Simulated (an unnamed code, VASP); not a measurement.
# Cross-check of WS2 between VASP and the unnamed code

Aim: how closely do two programs agree when they are given the same cell, functional and k mesh? The cell is taken from a series of runs on this material, whose earlier steps may have relaxed, scaled, displaced or heated it; both programs get it as it stands.

Main program and level: unnamed code; plane waves, with VASP 6.6.1 beside it; PBEsol.

### 1. Starting point

The cell holds 3 atoms: 1 W and 2 S. Its edges and angles: a = 3.177 Å, b = 3.177 Å, c = 30.000 Å, α = 90.0°, β = 90.0°, γ = 120.0°. Vacuum lies along c.

As a file:

```cif
data_structure
_symmetry_space_group_name_H-M 'P 1'
_symmetry_Int_Tables_number 1
_cell_length_a 3.1773
_cell_length_b 3.1773
_cell_length_c 30.0000
_cell_angle_alpha 90.000
_cell_angle_beta 90.000
_cell_angle_gamma 120.000
_cell_volume 262.28
loop_
_atom_site_label
_atom_site_type_symbol
_atom_site_fract_x
_atom_site_fract_y
_atom_site_fract_z
_atom_site_occupancy
W1 W 0.33333 0.66667 0.33333 1
S2 S 0.66667 0.33333 0.38518 1
S3 S 0.66667 0.33333 0.28148 1
```

### 2. VASP: zone-centre phonons, PBEsol, pair 1

Second derivatives magnify differences that forces hide, and they need a tight electronic threshold.

Lines of VASP's logs that name or quote its potential files are left out.

INCAR

```
SYSTEM = WS2
PREC = Accurate
ENCUT = 600
EDIFF = 1E-08
NELM = 120
ISMEAR = 0
SIGMA = 0.01
LREAL = .FALSE.
ALGO = Normal
GGA = PS
NBANDS = 15
LASPH = .TRUE.
LORBIT = 11
LWAVE = .FALSE.
LCHARG = .FALSE.
ISIF = 2
LDIPOL = .TRUE.
IDIPOL = 3
DIPOL = 0.5 0.5 0.333
LVHAR = .TRUE.
IBRION = 8
GGA_COMPAT = .FALSE.
EFERMI = MIDGAP
NELMDL = -8
KPAR = 2
```

POSCAR

```
WS2
1.0
    3.1773051722      0.0000000000      0.0000000000
   -1.5886525861      2.7516269947      0.0000000000
    0.0000000000      0.0000000000     30.0000000000
W S
1 2
Direct
    0.3333333333      0.6666666667      0.3333333333
    0.6666666666      0.3333333334      0.3851819369
    0.6666666666      0.3333333334      0.2814847297
```

KPOINTS

```
Automatic mesh
0
Gamma
12 12 1
0 0 0
```

Potentials, in the order of the species: W and S (PBE family, release 64).

Command:

```console
> mpirun -np 2 vasp_std
```

Numbers of over 12 decimals in the logs are rounded to 6 here.

What it wrote:

```text
[banner, memory and clock lines left out]
running    2 mpi-ranks, on    1 nodes
 distrk:  each k-point on    1 cores,    2 groups
 distr:  one band on    1 cores,    1 groups

 POSCAR found type information on POSCAR W S
 POSCAR found :  2 types and       3 ions
|                                                                             |
|               ----> ADVICE to this user running VASP <----                  |
|                                                                             |
|     You enforced a specific xc type in the INCAR file but a different       |
|     [... a line on the potential file left out ...]
|     I HOPE YOU KNOW WHAT YOU ARE DOING!                                     |
|                                                                             |

 LDA part: xc-table for (Slater+PW92), standard interpolation
 POSCAR, INCAR and KPOINTS ok, starting setup
 FFT: planning ... GRIDC
 FFT: planning ... GRID_SOFT
 FFT: planning ... GRID
 WAVECAR not read
 entering main loop
       N       E                     dE             d eps       ncg     rms          rms(c)
DAV:   1     0.148985491527E+03    0.14899E+03   -0.61561E+03   570   0.949E+02
DAV:   2    -0.662861763876E+01   -0.15561E+03   -0.14392E+03   954   0.166E+02
DAV:   3    -0.262286472721E+02   -0.19600E+02   -0.19440E+02   801   0.757E+01
DAV:   4    -0.266695704381E+02   -0.44092E+00   -0.43759E+00   761   0.141E+01
DAV:   5    -0.266808019864E+02   -0.11232E-01   -0.11219E-01   766   0.215E+00
DAV:   6    -0.266812932508E+02   -0.49126E-03   -0.49125E-03   828   0.467E-01
DAV:   7    -0.266813102046E+02   -0.16954E-04   -0.16953E-04   802   0.772E-02
DAV:   8    -0.266813111675E+02   -0.96293E-06   -0.96282E-06   815   0.173E-02    0.284E+01
DAV:   9    -0.255168710229E+02    0.11644E+01   -0.31095E+00   862   0.127E+01    0.123E+01
DAV:  10    -0.253696476965E+02    0.14722E+00   -0.10045E+00   738   0.799E+00    0.587E+00
DAV:  11    -0.253007459814E+02    0.68902E-01   -0.14675E-01   731   0.332E+00    0.941E-01
DAV:  12    -0.252992651135E+02    0.14809E-02   -0.26851E-02   808   0.113E+00    0.467E-01
DAV:  13    -0.252975316647E+02    0.17334E-02   -0.70011E-03   780   0.602E-01    0.168E-01
DAV:  14    -0.252974759027E+02    0.55762E-04   -0.55799E-04   801   0.193E-01    0.548E-02
[...]
DAV:  23    -0.252977793779E+02   -0.84399E-05   -0.25617E-07   717   0.155E-03    0.485E-04
DAV:  24    -0.252977823405E+02   -0.29626E-05   -0.75225E-08   750   0.790E-04    0.197E-04
DAV:  25    -0.252977844075E+02   -0.20670E-05   -0.48700E-08   661   0.517E-04    0.714E-05
DAV:  26    -0.252977849642E+02   -0.55665E-06   -0.47339E-09   667   0.214E-04    0.126E-04
DAV:  27    -0.252977851398E+02   -0.17562E-06   -0.43427E-10   579   0.108E-04    0.388E-05
DAV:  28    -0.252977851980E+02   -0.58189E-07    0.56150E-10   593   0.599E-05    0.335E-05
DAV:  29    -0.252977852118E+02   -0.13833E-07    0.74029E-10   523   0.371E-05    0.175E-05
DAV:  30    -0.252977852145E+02   -0.27264E-08    0.82176E-10   558   0.215E-05
   1 F= -.25297785E+02 E0= -.25297785E+02  d E =0.000000E+00
 Linear response reoptimize wavefunctions to high precision
DAV:   1    -0.252977852154E+02   -0.81377E-09    0.83783E-10   509   0.936E-06
DAV:   2    -0.252977852153E+02    0.26375E-10    0.84495E-10   614   0.443E-06
 Linear response DOF=           4
 Linear response progress:
  Degree of freedom:   1/  4
       N       E                     dE             d eps       ncg     rms          rms(c)
RMM:   1    -0.113821332795E+00   -0.11382E+00   -0.10526E-01  4242   0.179E+00
RMM:   2    -0.108851606329E+00    0.49697E-02   -0.34738E-03  3521   0.370E-01    0.191E-01
RMM:   3    -0.108250971897E+00    0.60063E-03   -0.35569E-04  3519   0.103E-01    0.114E-01
RMM:   4    -0.108054846676E+00    0.19613E-03   -0.41782E-04  3452   0.121E-01    0.150E-02
RMM:   5    -0.108090950528E+00   -0.36104E-04   -0.68023E-06  3875   0.173E-02    0.366E-03
RMM:   6    -0.108098719081E+00   -0.77686E-05   -0.27739E-07  3821   0.321E-03    0.612E-04
RMM:   7    -0.108096670092E+00    0.20490E-05    0.39141E-08  4042   0.806E-04    0.196E-04
RMM:   8    -0.108095547558E+00    0.11225E-05    0.15805E-07  4030   0.273E-04    0.532E-05
RMM:   9    -0.108095475146E+00    0.72412E-07   -0.67692E-08  4183   0.102E-04    0.275E-05
RMM:  10    -0.108095502838E+00   -0.27692E-07   -0.27521E-08  4027   0.749E-05    0.404E-06
RMM:  11    -0.108095520725E+00   -0.17887E-07   -0.98808E-09  4282   0.515E-05    0.208E-06
RMM:  12    -0.108095527118E+00   -0.63929E-08    0.28519E-09  4004   0.474E-05    0.764E-07
 first order change of Fermi-energy  -0.15993E-03
 force on displaced ion       1 direction 1 : -21.875  -0.001   0.000
 Linear response progress:
  Degree of freedom:   2/  4
       N       E                     dE             d eps       ncg     rms          rms(c)
RMM:   1    -0.168197611505E+00   -0.16820E+00   -0.14847E-01  1317   0.212E+00
RMM:   2    -0.148310743169E+00    0.19887E-01   -0.68318E-03   956   0.568E-01    0.293E-01
RMM:   3    -0.144230202279E+00    0.40805E-02   -0.11952E-02   983   0.401E-01    0.143E-01
RMM:   4    -0.143548627069E+00    0.68158E-03   -0.88030E-04   932   0.152E-01    0.845E-02
RMM:   5    -0.143636484751E+00   -0.87858E-04   -0.42401E-04   942   0.103E-01    0.460E-02
RMM:   6    -0.143848096439E+00   -0.21161E-03   -0.43359E-05   982   0.287E-02    0.544E-03
RMM:   7    -0.143850292226E+00   -0.21958E-05    0.54099E-07   961   0.739E-03    0.294E-03
RMM:   8    -0.143906451375E+00   -0.56159E-04   -0.13025E-06   943   0.699E-03    0.211E-03
RMM:   9    -0.143914360498E+00   -0.79091E-05    0.39531E-08   978   0.211E-03    0.140E-03
RMM:  10    -0.143935564230E+00   -0.21204E-04   -0.21825E-06  1065   0.337E-03    0.897E-04
RMM:  11    -0.143939974248E+00   -0.44100E-05    0.35075E-07  1009   0.117E-03    0.410E-04
RMM:  12    -0.143945026441E+00   -0.50522E-05   -0.93137E-08  1123   0.162E-03    0.272E-04
RMM:  13    -0.143944583365E+00    0.44308E-06   -0.12590E-07  1036   0.497E-04    0.180E-04
RMM:  14    -0.143943473060E+00    0.11103E-05   -0.32282E-07  1136   0.568E-04    0.133E-04
[...]
RMM:  19    -0.143939949058E+00    0.57179E-07    0.84242E-09  1116   0.777E-05    0.126E-05
RMM:  20    -0.143939874918E+00    0.74140E-07   -0.11148E-08  1083   0.705E-05    0.250E-06
RMM:  21    -0.143939838230E+00    0.36689E-07    0.11376E-08  1096   0.677E-05    0.460E-06
RMM:  22    -0.143939849933E+00   -0.11703E-07    0.71954E-09   948   0.620E-05    0.184E-06
RMM:  23    -0.143939875771E+00   -0.25838E-07    0.12772E-08   953   0.621E-05    0.697E-07
RMM:  24    -0.143939891459E+00   -0.15688E-07    0.14112E-08   730   0.609E-05    0.752E-07
RMM:  25    -0.143939936083E+00   -0.44625E-07    0.10587E-08   948   0.616E-05    0.284E-07
RMM:  26    -0.143939942108E+00   -0.60251E-08    0.24050E-08   738   0.609E-05    0.317E-07
 first order change of Fermi-energy   0.21752E+00
 force on displaced ion       1 direction 3 :  -0.000  -0.000 -29.556
 Linear response progress:
  Degree of freedom:   3/  4
       N       E                     dE             d eps       ncg     rms          rms(c)
RMM:   1    -0.937278618997E-01   -0.93728E-01    0.63911E-03  5323   0.208E+00
RMM:   2    -0.923759119676E-01    0.13519E-02   -0.23336E-03  3587   0.385E-01    0.130E-01
RMM:   3    -0.925689072423E-01   -0.19300E-03   -0.11615E-04  3679   0.693E-02    0.752E-02
RMM:   4    -0.928422780675E-01   -0.27337E-03   -0.73658E-05  3787   0.456E-02    0.138E-02
RMM:   5    -0.927848017257E-01    0.57476E-04   -0.37798E-06  3989   0.110E-02    0.510E-03
RMM:   6    -0.927628890504E-01    0.21913E-04   -0.37499E-07  4011   0.333E-03    0.237E-03
RMM:   7    -0.927724021881E-01   -0.95131E-05    0.72782E-09  3929   0.139E-03    0.560E-04
RMM:   8    -0.927713548596E-01    0.10473E-05    0.52926E-07  4122   0.373E-04    0.141E-04
RMM:   9    -0.927708106007E-01    0.54426E-06   -0.92785E-08  4174   0.168E-04    0.811E-05
RMM:  10    -0.927707882070E-01    0.22394E-07   -0.17499E-07  4197   0.114E-04    0.572E-06
RMM:  11    -0.927708086128E-01   -0.20406E-07   -0.53969E-08  4434   0.978E-05    0.299E-06
RMM:  12    -0.927708079714E-01    0.64141E-09   -0.19564E-08  4268   0.936E-05    0.986E-07
 first order change of Fermi-energy   0.97455E-04
 force on displaced ion       2 direction 1 : -10.588  -0.000   0.000
 Linear response progress:
  Degree of freedom:   4/  4
       N       E                     dE             d eps       ncg     rms          rms(c)
RMM:   1    -0.194751860984E+00   -0.19475E+00   -0.13288E-01  1607   0.250E+00
RMM:   2    -0.153145716174E+00    0.41606E-01   -0.20409E-02   964   0.818E-01    0.394E-01
RMM:   3    -0.147976550884E+00    0.51692E-02   -0.13931E-02  1025   0.438E-01    0.291E-01
RMM:   4    -0.147302858032E+00    0.67369E-03   -0.98118E-04   936   0.160E-01    0.170E-01
RMM:   5    -0.147538651778E+00   -0.23579E-03   -0.23581E-04   979   0.771E-02    0.401E-02
RMM:   6    -0.147729086466E+00   -0.19043E-03   -0.13963E-05   983   0.188E-02    0.120E-02
RMM:   7    -0.147802490351E+00   -0.73404E-04   -0.20610E-06   964   0.870E-03    0.510E-03
RMM:   8    -0.147857970353E+00   -0.55480E-04   -0.48278E-07   968   0.417E-03    0.256E-03
RMM:   9    -0.147911663508E+00   -0.53693E-04   -0.10612E-06   984   0.427E-03    0.162E-03
RMM:  10    -0.147977053181E+00   -0.65390E-04   -0.11709E-06  1039   0.422E-03    0.968E-04
RMM:  11    -0.148002485174E+00   -0.25432E-04   -0.82487E-07  1085   0.245E-03    0.314E-04
RMM:  12    -0.148008254185E+00   -0.57690E-05    0.14260E-06  1070   0.126E-03    0.183E-04
RMM:  13    -0.148012448791E+00   -0.41946E-05   -0.16412E-08  1084   0.114E-03    0.154E-04
RMM:  14    -0.148010417562E+00    0.20312E-05    0.20243E-06  1112   0.564E-04    0.736E-05
[...]
RMM:  19    -0.148006388591E+00    0.11055E-06   -0.51363E-07  1058   0.943E-05    0.397E-06
RMM:  20    -0.148006352912E+00    0.35679E-07   -0.21753E-07  1007   0.862E-05    0.156E-06
RMM:  21    -0.148006390805E+00   -0.37893E-07   -0.30219E-07   992   0.827E-05    0.161E-06
RMM:  22    -0.148006454393E+00   -0.63587E-07   -0.23028E-07   999   0.815E-05    0.108E-06
RMM:  23    -0.148006525238E+00   -0.70845E-07   -0.22535E-07   931   0.799E-05    0.693E-07
RMM:  24    -0.148006570828E+00   -0.45590E-07   -0.22257E-07   898   0.795E-05    0.544E-07
RMM:  25    -0.148006597996E+00   -0.27168E-07   -0.22051E-07   924   0.795E-05    0.156E-07
RMM:  26    -0.148006600520E+00   -0.25233E-08   -0.22974E-07   764   0.789E-05    0.648E-08
 first order change of Fermi-energy   0.13530E+01
 force on displaced ion       2 direction 3 :   0.000  -0.000 -20.418
 Linear response finished
```

From OUTCAR (step 2):

```text
ion  position               nearest neighbor table
   1  0.333  0.667  0.333-   2 2.41   3 2.41   2 2.41   3 2.41   2 2.41   3 2.41
   2  0.667  0.333  0.385-   1 2.41   1 2.41   1 2.41
   3  0.667  0.333  0.281-   1 2.41   1 2.41   1 2.41

  LATTYP: Found a hexagonal cell.
 ALAT       =     3.1773051722
 C/A-ratio  =     9.4419636686

 Subroutine GETGRP returns: Found 12 space group operations
 (whereof  6 operations were pure point group operations)

The static configuration has the point symmetry C_3v.
 The point group associated with its full space group is D_3h.

 Found     19 irreducible k-points:

   k-points           NKPTS =     19   k-points in BZ     NKDIM =     19   number of bands    NBANDS=     15

   dimension x,y,z NGX =    28 NGY =   28 NGZ =  240
   dimension x,y,z NGXF=    56 NGYF=   56 NGZF=  480

   ENCUT  =  600.0 eV  44.10 Ry    6.64 a.u.   6.35  6.35 59.92*2*pi/ulx,y,z

   NELECT =      18.0000    total number of electrons

 k-points in reciprocal lattice and weights: Automatic mesh
   0.00000000  0.00000000  0.00000000       0.007
   0.08333333 -0.00000000  0.00000000       0.042
   0.16666667 -0.00000000  0.00000000       0.042
   0.25000000 -0.00000000  0.00000000       0.042
   0.33333333 -0.00000000  0.00000000       0.042
   0.41666667  0.00000000  0.00000000       0.042
   0.50000000 -0.00000000  0.00000000       0.021
   0.08333333  0.08333333  0.00000000       0.042
   0.16666667  0.08333333  0.00000000       0.083
[...]
0.33333333  0.25000000  0.00000000       0.083
   0.33333333  0.33333333  0.00000000       0.014

 dipolmoment           0.000000      0.000000      0.000000 electrons x Angstroem

 average (electrostatic) potential at core
       1 -48.7609       2 -94.8472       3 -94.8472

  Total       -1.1253301     -1.1253301     -0.0901174      0.0000000      0.0000000      0.0000000
  in kB       -6.8741779     -6.8741779     -0.5504901      0.0000000      0.0000000      0.0000000
  external PRESSURE =      -4.7662820 kB  Pullay stress =       0.0000000 kB

  energy-cutoff  :      600.00
  volume of cell :      262.28
      direct lattice vectors                 reciprocal lattice vectors
     3.177305172  0.000000000  0.000000000     0.314732122  0.181710676  0.000000000
    -1.588652586  2.751626995  0.000000000     0.000000000  0.363421351  0.000000000
     0.000000000  0.000000000 30.000000000     0.000000000  0.000000000  0.033333333

 POSITION                                       TOTAL-FORCE (eV/Angst)
 -----------------------------------------------------------------------------------
     -0.00000      1.83442     10.00000        -0.000000      0.000000     -0.000000
      1.58865      0.91721     11.55546        -0.000000     -0.000000     -0.026270
      1.58865      0.91721      8.44454         0.000000     -0.000000      0.026270
 -----------------------------------------------------------------------------------
    total drift:                                0.000000     -0.000000      0.000001

 Eigenvectors and eigenvalues of the dynamical matrix
 ----------------------------------------------------

   1 f  =   13.902105 THz    87.349500 2PiTHz  463.724297 cm-1    57.494459 meV
             X         Y         Z           dx          dy          dz
     -0.000000  1.834418 10.000000    -0.000000    0.000000   -0.454254
      1.588653  0.917209 11.555458     0.000000   -0.000000    0.629942
      1.588653  0.917209  8.444542     0.000000   -0.000000    0.629942

   2 f  =   12.570305 THz    78.981555 2PiTHz  419.300239 cm-1    51.986581 meV
             X         Y         Z           dx          dy          dz
     -0.000000  1.834418 10.000000    -0.000000    0.000000    0.000000
      1.588653  0.917209 11.555458     0.000000   -0.000000    0.707107
      1.588653  0.917209  8.444542     0.000000   -0.000000   -0.707107

   3 f  =   10.603754 THz    66.625350 2PiTHz  353.703156 cm-1    43.853583 meV
             X         Y         Z           dx          dy          dz
     -0.000000  1.834418 10.000000    -0.508546    0.000073    0.000000
      1.588653  0.917209 11.555458     0.608844   -0.000087   -0.000000
      1.588653  0.917209  8.444542     0.608844   -0.000087    0.000000

   4 f  =   10.603754 THz    66.625350 2PiTHz  353.703156 cm-1    43.853583 meV
             X         Y         Z           dx          dy          dz
     -0.000000  1.834418 10.000000     0.000073    0.508546   -0.000000
      1.588653  0.917209 11.555458    -0.000087   -0.608844   -0.000000
      1.588653  0.917209  8.444542    -0.000087   -0.608844    0.000000

   5 f  =    8.834063 THz    55.506057 2PiTHz  294.672634 cm-1    36.534734 meV
             X         Y         Z           dx          dy          dz
     -0.000000  1.834418 10.000000    -0.000000    0.000000    0.000000
      1.588653  0.917209 11.555458    -0.707107    0.000002   -0.000000
      1.588653  0.917209  8.444542     0.707107   -0.000002    0.000000

   6 f  =    8.834063 THz    55.506057 2PiTHz  294.672634 cm-1    36.534734 meV
             X         Y         Z           dx          dy          dz
     -0.000000  1.834418 10.000000    -0.000000   -0.000000   -0.000000
      1.588653  0.917209 11.555458     0.000002    0.707107   -0.000000
      1.588653  0.917209  8.444542    -0.000002   -0.707107    0.000000

   7 f/i=    0.000036 THz     0.000229 2PiTHz    0.001215 cm-1     0.000151 meV
             X         Y         Z           dx          dy          dz
     -0.000000  1.834418 10.000000    -0.844232   -0.169275   -0.000000
      1.588653  0.917209 11.555458    -0.352578   -0.070695   -0.000000
      1.588653  0.917209  8.444542    -0.352578   -0.070695   -0.000000

   8 f/i=    0.000036 THz     0.000229 2PiTHz    0.001215 cm-1     0.000151 meV
             X         Y         Z           dx          dy          dz
     -0.000000  1.834418 10.000000    -0.169275    0.844232   -0.000000
      1.588653  0.917209 11.555458    -0.070695    0.352578   -0.000000
      1.588653  0.917209  8.444542    -0.070695    0.352578   -0.000000

   9 f/i=    0.862436 THz     5.418843 2PiTHz   28.767754 cm-1     3.566745 meV
             X         Y         Z           dx          dy          dz
     -0.000000  1.834418 10.000000    -0.000000   -0.000000    0.890872
      1.588653  0.917209 11.555458    -0.000000   -0.000000    0.321206
      1.588653  0.917209  8.444542    -0.000000   -0.000000    0.321206

 ELASTIC MODULI CONTR FROM IONIC RELAXATION (kBar)
 Direction    XX          YY          ZZ          XY          YZ          ZX
 --------------------------------------------------------------------------------
 XX         -94.9565    -70.1198   -223.4470     -0.0000     -0.0000     -0.0000
 YY         -70.1198    -94.9565   -223.4470      0.0000     -0.0000     -0.0000
 ZZ        -223.4470   -223.4470   -604.9151     -0.0000     -0.0000     -0.0000
 XY          -0.0000      0.0000     -0.0000    -12.4184     -0.0000     -0.0000
 YZ          -0.0000     -0.0000     -0.0000     -0.0000   -315.7325     -0.0000
 ZX          -0.0000     -0.0000     -0.0000     -0.0000     -0.0000   -266.4838
 --------------------------------------------------------------------------------

 vacuum level on the upper side and lower side of the slab         2.315         2.315
```

This run has no spin polarisation, so a moment on W, if there is one, isn't seen. The gap is read on the k-mesh alone, so it is an upper bound where the band edges lie off the mesh. Energies printed during the response cycles are not total energies of the cell. The PAW data sets were made with PBE, which is usual practice but a small mismatch for other functionals. The data set W keeps the semicore shell frozen, which is cheaper and a little less accurate.

### Rerun: the dipole correction in a response run

The input of VASP's phonon run in step 2 combines linear response (IBRION = 8) with the dipole correction (LDIPOL). VASP doesn't warn of that, but in this version the combination can spoil the modes that move atoms along the normal. The modes show it: a free slab can be moved in any direction at no cost, so three of them must be zero, yet only two lie within 10 cm⁻¹ of zero.

The rerun leaves the dipole correction out. Changes to INCAR:

```diff
-LDIPOL = .TRUE.
-IDIPOL = 3
-DIPOL = 0.5 0.5 0.333
-LVHAR = .TRUE.
-KPAR = 2
+KPAR = 4
```

KPAR shares the k points among the ranks. The runs of the test:

| run | LDIPOL |
| --- | --- |
| first run | on |
| rerun | off |
| finite displacements | on |

The modes in cm⁻¹, with imaginary ones negative and each column sorted, so that a row need not be the same vibration throughout:

| no. | first run | rerun | finite displacements |
| --- | --- | --- | --- |
| 1 | -28.8 | 0.0 | 0.0 |
| 2 | 0.0 | 0.0 | 0.0 |
| 3 | 0.0 | 0.0 | 0.0 |
| 4 | 294.7 | 294.7 | 294.7 |
| 5 | 294.7 | 294.7 | 294.7 |
| 6 | 353.7 | 353.7 | 353.7 |
| 7 | 353.7 | 353.7 | 353.7 |
| 8 | 419.3 | 418.7 | 418.7 |
| 9 | 463.7 | 435.1 | 435.1 |

Finite displacements (IBRION = 6) are an independent check, and do work with the dipole correction. Row by row, the rerun and that check differ by at most 0.1 cm⁻¹. Differences are taken before rounding. The first run was on 2 MPI ranks of Intel Xeon 6975P-C (Granite Rapids), shared host. The new runs used another build of VASP 6.6.1, on 4 MPI ranks of AMD EPYC (Zen 3) in a virtual machine, shared host.

Row by row, the first run and the rerun differ most at no. 1 (-28.8 against 0.0 cm⁻¹) and no. 9 (463.7 against 435.1 cm⁻¹). These values supersede the first ones. Other numbers and conclusions above still rest on the first settings, and may be off too.

(Continued in part 2 of 3.)

[Lines on the potential files, build, host, timing and source positions are cut from VASP's logs without a mark.]

[Logs are printed without paths, hosts, clocks, repeated set-up lines and the standing remarks that a program may print on its own settings, such as how far it seeks lower states.]

[Hosts, paths, dates, database ids (printed as entryN), source tags and the programs' standing remarks are cut or masked in the printed files.]

[VASP runs that did not converge can be left out without a line of their own.]
